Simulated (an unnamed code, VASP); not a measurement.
# Cross-check of PbSe (Clausthalite) between VASP and the unnamed code, part 2 of 2

Aim: how closely do two programs agree when they are given the same cell, functional and k mesh?

VASP 6.6.1 and the unnamed code.

So far: The structure; VASP: G0W0 gap, PBE.

### 3. The unnamed code: G0W0 gap, PBE

Level of this step: the unnamed code beside VASP: G0W0 on Kohn-Sham DFT, plane waves, PBE, G0W0 (unnamed code).

The unnamed code runs on its default PAW (the set named soft_2) files.

The same cell, functional and mesh now go to the unnamed code, which takes its cutoff from its data sets.

input.yaml

```yaml
crystal:
  lattice:
    - [0.0, 3.06065, 3.06065]
    - [3.06065, 0.0, 3.06065]
    - [3.06065, 3.06065, 0.0]
  atoms:
    - { symbol: Pb, position: [0.0, 0.0, 0.0] }
    - { symbol: Se, position: [0.5, 0.5, 0.5] }
hamiltonian:
  xc: pbe
  pseudopotentials: { kind: paw }
kpoints:
  mp_grid: { grid: [4, 4, 4] }
scf:
  occupations: { method: fixed }
gw:
  n_empty_bands: 165
  ecut_chi: 120.0
  qp_bands: [v2, c2]
  qp_kpoints: band_edges
  screening: { model: contour_deformation }
```

Command:

```bash
dft run input.yaml --threads 4 --pin off --max-ram 9216MiB --backend cpu --events-out ev --progress --plain --runs-dir out
```

Numbers of over 12 decimals in the logs are rounded to 6 here.

The program printed:

```text
Engine: dft, aarch64-unknown-linux-gnu
Pseudopotentials: kind: paw
Pseudopotential: Pb, paw, valence charge 14, recommended cutoff 420 eV (normal), Pb.paw
Pseudopotential: Se, paw, valence charge 16, recommended cutoff 420 eV (normal), Se.paw
Functional definition: PBE
  parameter kappa = 0.804
  parameter beta = 0.066725
  exchange = pbe_x(kappa = kappa, mu = beta*pi^2/3)
  correlation = pbe_c(beta = beta)
Crystal: 2 atoms, lattice volume = 57.342 Å³
Basis set: ecut = 420 eV, 1139 PW (Γ)
Bands: 19, of which v1, the nominal top of the filled ones, is band 15 counted from 1 (14 counted from 0)
Symmetry: 48 space group operations
Space group: Fm-3m (ITA 225), of the structure as read, at distance tolerance 3.9e-5 Å
k-points: 8 of 64
Non-local potential: Pb, projectors of the file, l = 0: 2, l = 1: 2, l = 2: 2, l = 3: 2
Non-local potential: Se, projectors of the file, l = 0: 2, l = 1: 2, l = 2: 3, l = 3: 1
PAW form: soft (Blöchl's): semilocal exchange-correlation on the pseudo side does not see the compensation charge
PAW one-centre angular grid: Pb, 590 points (default); XC on 64 Gauss nodes
PAW one-centre angular grid: Se, 590 points (default); XC on 64 Gauss nodes
Initial density: superposition of atomic densities (neutral atoms: chi_scale 0, normalization atom), corrected by the library's trained network
Initial wavefunctions: pseudopotential atomic-orbital guess
Functional: x = pbe(κ = 0.804, μ = 0.219515), c = pbe(β = 0.066725)
SCF iter   1: F=—  HF=-17376.593970 eV  |F-HF|=—  |Δ(HF+E_count)|=         —  Δρ=5.76e-4  dr2=1.31e-4  ethr=1.77e-3  ⟨swp⟩=4.2  Hψ=605  notcnv=0  defer=9
preconditioner: auto → none  [insulator: Δε(μ)=0.288 eV  Ē_g=15.348 eV  n_scr=14 (ndim 8)  ℏωp=21.9 eV  f_vac=0.019  ε∞_Penn≈3.0]
SCF iter   2: F=—  HF=-17376.593015 eV  |F-HF|=—  |Δ(HF+E_count)|=   9.55e-4  Δρ=4.02e-4  dr2=4.93e-5  ethr=4.35e-7  ⟨swp⟩=2.1  Hψ=359  notcnv=0  defer=11
SCF iter   3: F=—  HF=-17376.593027 eV  |F-HF|=—  |Δ(HF+E_count)|=   1.15e-5  Δρ=2.05e-4  dr2=9.57e-6  ethr=1.64e-7  ⟨swp⟩=2.8  Hψ=296  notcnv=0  defer=10
SCF iter   4: F=—  HF=-17376.593045 eV  |F-HF|=—  |Δ(HF+E_count)|=   1.80e-5  Δρ=3.46e-5  dr2=9.45e-7  ethr=3.19e-8  ⟨swp⟩=2.0  Hψ=272  notcnv=0  defer=12
SCF iter   5: F=—  HF=-17376.593045 eV  |F-HF|=—  |Δ(HF+E_count)|=   2.29e-7  Δρ=2.17e-5  dr2=3.41e-7  ethr=3.15e-9  ⟨swp⟩=2.1  Hψ=272  notcnv=0  defer=12
SCF iter   6: F=-17376.593044 eV  HF=-17376.593045 eV  |F-HF|=2.75e-8  |Δ(HF+E_count)|=   1.64e-7  Δρ=6.20e-6  dr2=2.41e-8  ethr=3.33e-10  ⟨swp⟩=5.2  Hψ=703  notcnv=0
SCF 1 converged in 6 iterations: F = -17376.593044 eV  dr2 = 2.41e-8
  greatest PAW one-centre occupation: 1.000 electrons in one spin orbital (limit 2), on the Se atom at site 1 (counted from 0), in its partial waves of l = 2
NSCF: frozen V_eff on 8 k-points
G₀W₀ screening: q 1/8
G₀W₀ screening: q 2/8 (q-point 5)
G₀W₀ screening: q 3/8 (q-point 6)
G₀W₀ screening: q 4/8 (q-point 2)
G₀W₀ screening: q 5/8 (q-point 4)
G₀W₀ screening: q 6/8 (q-point 8)
G₀W₀ screening: q 7/8 (q-point 3)
G₀W₀ screening: q 8/8 (q-point 7)
G₀W₀ self-energy: k 1/3
G₀W₀ self-energy: k 2/3
G₀W₀ self-energy: k 3/3
NSCF: frozen V_eff on 1 k-points
SCF converged after 6 iterations
Free energy (F): -17376.593044 eV
Harris-Foulkes:  -17376.593045 eV  (|F-HF|=2.75e-8)
Internal energy: -17376.593044 eV  (E = F + TS)
E sigma→0 (E₀):  -17376.593044 eV
Fermi energy:    9.030482 eV
--- Per-component energies (eV) ---
  E_band       = -425.204240
  E_kinetic    = 406.232501
  E_local      = -3527.374261  (includes V_loc(G=0)·N_el)
  E_nonlocal   = -245.930736
  E_hartree    = 1642.666646
  E_xc         = -325.850023
  E_vxc        = -231.566758  (∫ρ·V_xc dr)
  E_paw        = -12314.629411  (= ΣΔE_a)
  E_vpaw       = -111.889773  (= ΣTr[D̂ρ^β])
  E_aug_tail   = -0.000502  (compensation charges beyond the density's cutoff)
  E_ewald      = -3011.707258
  E_smearing   = -0.000000  (= −TS)
  E_closure    = 0.000000  (closes the sum)
  Σ components = -17376.593044   (vs F -17376.593044, Δ=0.00e0)
--- Band table (eV; the first three rows and the last of 8) ---
  k-point 0: bands = [... 11 lower, 2.7301, 7.1451, 7.1451, 7.1451, 13.7401, 13.7401, 13.7401, 15.5494]
  k-point 1: bands = [... 11 lower, 1.4643, 7.3059, 7.3059, 7.9799, 11.1889, 11.9419, 11.9419, 15.5559]
  k-point 2: bands = [... 11 lower, 0.2321, 7.5531, 7.5531, 9.0305, 9.3172, 10.7269, 10.7269, 17.5677]
  k-point 7: bands = [... 11 lower, 1.0214, 4.7951, 4.7951, 8.2312, 10.9180, 13.9734, 13.9734, 16.7573]
--- G₀W₀: contour deformation, 8 samples at zero and on the imaginary axis and 1 off it, 64 q-points, 165 empty bands' worth ---
  eigenvalues of the whole cell's RPA ε∞ on this k-mesh (on a slab, of 1 + 4πα/V) = 115.3168, 115.3168, 115.3168; static W/v taken at q = 0 is 0.008672
  bands read: the sum over 180 bands ends inside a degenerate multiplet in 3 slots, whose members it reads at an even weight; the widest, k=0: bands 179 to 181 (counted from 1) at 2/3 each
  gw.qp_kpoints: band_edges: 3 of 8 stored k-points solved, in 1 pass; an edge of the gap read off the rows below is read off those points alone
    valence top: of the k-points left out ik 1 came nearest to being solved in a further pass, in band 15 (counted from 1, as in the quasiparticle table): it holds the edge there only if its correction is more favourable than any solved in that band by at least 1.051 eV; those differ by 0.061 eV
    conduction bottom: of the k-points left out ik 1 came nearest to being solved in a further pass, in band 16 (counted from 1, as in the quasiparticle table): it holds the edge there only if its correction is more favourable than any solved in that band by at least 1.872 eV; those differ by 0.101 eV
    ik  band        ε_KS         Σx   Σc(E_QP)       V_xc       Z   E_QP_lin       E_QP  E_QP is
     2    14      7.5531   -17.2953     2.1138   -14.7959  0.6951     7.1415     7.1676  root
     2    15      9.0305   -17.0554     0.8285   -15.9500  0.7244     8.7415     8.7535  root
     2    16      9.3172    -8.0157    -3.4005   -11.2837  0.7448     9.1861     9.1847  root
     2    17     10.7269    -8.3830    -3.6251   -11.9402  0.7351    10.6593    10.6590  root
     5    14      7.4117   -16.9266     2.0810   -14.4616  0.6944     7.0014     7.0277  root
     5    15      8.2606   -15.9450     1.0247   -14.6063  0.7174     7.9338     7.9466  root
     5    16     10.4110    -9.5882    -3.4371   -12.9490  0.7383    10.3350    10.3346  root
     5    17     11.2075    -9.0325    -3.6996   -12.6991  0.7261    11.1747    11.1745  root
     7    14      4.7951   -15.6390     3.2092   -12.0646  0.6382     4.4098     4.4299  root
     7    15      8.2312   -17.3100     1.5313   -15.4406  0.7102     7.8757     7.8931  root
     7    16     10.9180    -8.6579    -3.7765   -12.4034  0.7315    10.8871    10.8870  root
     7    17     13.9734    -8.2527    -4.7014   -12.8996  0.6917    13.9192    13.9189  root
```

Elapsed: 7.8 s, on 4 threads of Arm Neoverse V2, shared host; peak memory 0.49 GiB; 28 s of CPU time.

Reading the cycles: dr2 is the Hartree energy of the density residual (eV), the measure of convergence; HF is the Harris–Foulkes estimate of the energy, which meets the free energy F at convergence.

### 4. Differences

Known differences besides the potentials themselves: the two programs' PAW sets differ in cores and partial waves; the data sets hold 30 valence electrons in the unnamed code (default PAW (the set named soft_2) files) and 22 in VASP; the cutoff is 420 eV in the unnamed code and 300 eV in VASP; VASP leaves aspherical gradient terms in its spheres out (LASPH is not set), the unnamed code keeps them; the unnamed code integrates over frequency by contour deformation, VASP on a grid of NOMEGA points. Total energies have different zeros and are not compared.

Compared:

| quantity | unnamed code | VASP | difference |
| --- | --- | --- | --- |
| G0W0 gap on the mesh (eV) | 0.44 | 1.22 | -0.77 |
| PBE gap under it (eV) | 0.29 | 0.29 | 0.00 |

VASP's log warns that its frequency grid doesn't suit quasiparticle energies on this mesh.

### 5. What the set-up changes

Further runs change the set-up of one program: the unnamed code's method, potentials or start, or VASP's data sets, cutoff or form of LDA. The table gives the unnamed code less VASP for each quantity, since a change that brings one quantity closer may part another.

| run | G0W0 gap on the mesh (eV) | PBE gap under it (eV) |
| --- | --- | --- |
| as above | -0.77 | 9.0e-5 |
| unnamed code's larger PAW set (cutoff 700 eV) | -0.80 | 0.0038 |
| norm-conserving potentials (cutoff 1170 eV) | -0.79 | 0.0057 |

Wall times of the further runs, in the table's order: the unnamed code 14 s and the unnamed code 19 s, on 4 threads of Arm Neoverse V2, shared host.

### 6. Outcome

```
difference in G0W0 gap on the mesh (G0W0 gap, PBE) : -0.77 eV
```

In words: The difference in G0W0 gap on the mesh is -0.77 eV (G0W0 gap, PBE), beyond the 0.15 eV picked in this series as the mark of a large difference. G0W0 gap, PBE, the unnamed code's larger PAW set (cutoff 700 eV): the difference in PBE gap under it goes from 9.0e-5 to 0.0038 eV. G0W0 gap, PBE, norm-conserving potentials (cutoff 1170 eV): the difference in PBE gap under it goes from 9.0e-5 to 0.0057 eV. Such differences can come from data sets, numerical settings and the points named under the comparisons, not from the functional's error against experiment.

### Rerun on a finer frequency grid

The run discussed here is from an earlier part, so its input isn't shown above.

One thing was left open. The log of VASP's G0W0 run says:

```text
 -----------------------------------------------------------------------------
|                                                                             |
|           W    W    AA    RRRRR   N    N  II  N    N   GGGG   !!!           |
|           W    W   A  A   R    R  NN   N  II  NN   N  G    G  !!!           |
|           W    W  A    A  R    R  N N  N  II  N N  N  G       !!!           |
|           W WW W  AAAAAA  RRRRR   N  N N  II  N  N N  G  GGG   !            |
|           WW  WW  A    A  R   R   N   NN  II  N   NN  G    G                |
|           W    W  A    A  R    R  N    N  II  N    N   GGGG   !!!           |
|                                                                             |
|     Automatic setting of frequency mesh for GW failed. Frequency mesh       |
|     properly not suitable for determining QP energies. Consider             |
|     increasing number of kpoints.                                           |
|                                                                             |
 -----------------------------------------------------------------------------
```

The input set NOMEGA = 48 and nothing else about the grid, which reaches 274 eV with a spacing of 1.89 eV near 10 eV. Its first step, 1.99 eV, is too large beside a starting gap of 0.29 eV. The warning suggests more k points, but the grid itself can be refined on the same mesh. Unless CSHIFT is set, fewer frequencies also mean a wider broadening of the response, and a wide broadening shifts the quasiparticle levels.

The cure is more frequencies, with the end of the grid's dense part (OMEGAMAX) set by hand. CSHIFT is fixed as well, or the broadening would change with every grid. After a fresh ground state and empty bands, the GW step runs with these changes:

```diff
-NOMEGA = 48
+NOMEGA = 384
+MAXMEM = 1400
+OMEGAMAX = 30
+CSHIFT = 0.2
```

MAXMEM only caps each rank's memory. Started by `mpirun -np 8 vasp_std`, it gives these band edges in OUTCAR:

```text
 k-point   3 :       0.5000    0.0000    0.0000
  band No.  KS-energies  QP-energies   sigma(KS)   V_xc(KS)     V^pw_x(r,r')   Z            occupation Imag(sigma)
    ...
     11       3.1984       2.5573     -12.7676     -11.9001     -13.5122       0.7391       2.0000       0.0370
     12       3.4850       3.1182      -9.4418      -8.9596      -6.0537       0.7607       0.0000      -0.0490
```

The series that tests it:

| run | NOMEGA | OMEGAMAX (eV) | CSHIFT (eV) | spacing near 10 eV (eV) | grid warning | gap (eV) |
| --- | --- | --- | --- | --- | --- | --- |
| first run | 48 | default | default | 1.89 | yes | 1.215 |
| the same again | 48 | default | default | 1.89 | yes | 1.215 |
| test | 192 | 30 | 0.4 | 0.12 | yes | 0.602 |
| test | 192 | 30 | 0.2 | 0.12 | yes | 0.564 |
| rerun | 384 | 30 | 0.2 | 0.11 | no | 0.561 |
| test | 384 | 30 | 0.1 | 0.11 | no | 0.548 |

Doubling the grid from 192 to 384 points moves the gap by 3 meV, and the warning is gone. By the logs the larger grid is hardly any finer near 10 eV, so it doesn't test the spacing there. Halving the broadening from 0.4 to 0.2 eV moves it by 38 meV, and halving it again by 13 meV. Apart from that spacing, that leaves about 0.03 eV of doubt from the frequency integration. The first run was on 8 MPI ranks of AMD EPYC 7R43 (Zen 3), shared host. The new runs used another build of VASP 6.6.1, on 8 MPI ranks of AMD EPYC (Zen 4) in a virtual machine, shared host.

The quasiparticle gap on this mesh is 0.56 eV, not 1.22 eV: the first grid put it 0.65 eV (117 %) too high. The GW correction to the starting gap is +0.27 eV in place of +0.93 eV. Any other number that rests on VASP's first quasiparticle levels is still that of the coarse grid. Convergence in the bands, the response cutoff and the k mesh is a separate matter, which this test doesn't settle.

Beside the unnamed code, whose run is unchanged:

| quantity (eV) | unnamed code | VASP, first | VASP, rerun | difference, first | difference, rerun |
| --- | --- | --- | --- | --- | --- |
| G0W0 gap | 0.44 | 1.22 | 0.56 | -0.77 | -0.12 |

The two programs' G0W0 gaps were 0.77 eV apart, and now are 0.12 eV apart. Most of the first difference came from VASP's frequency grid.

[Lines on the potential files, build, host, timing and source positions are cut from VASP's logs without a mark.]

[Logs are printed without paths, hosts, clocks, repeated set-up lines and the standing remarks that a program may print on its own settings, such as how far it seeks lower states.]

[Hosts, paths, dates, database ids (printed as entryN), source tags and the programs' standing remarks are cut or masked in the printed files.]
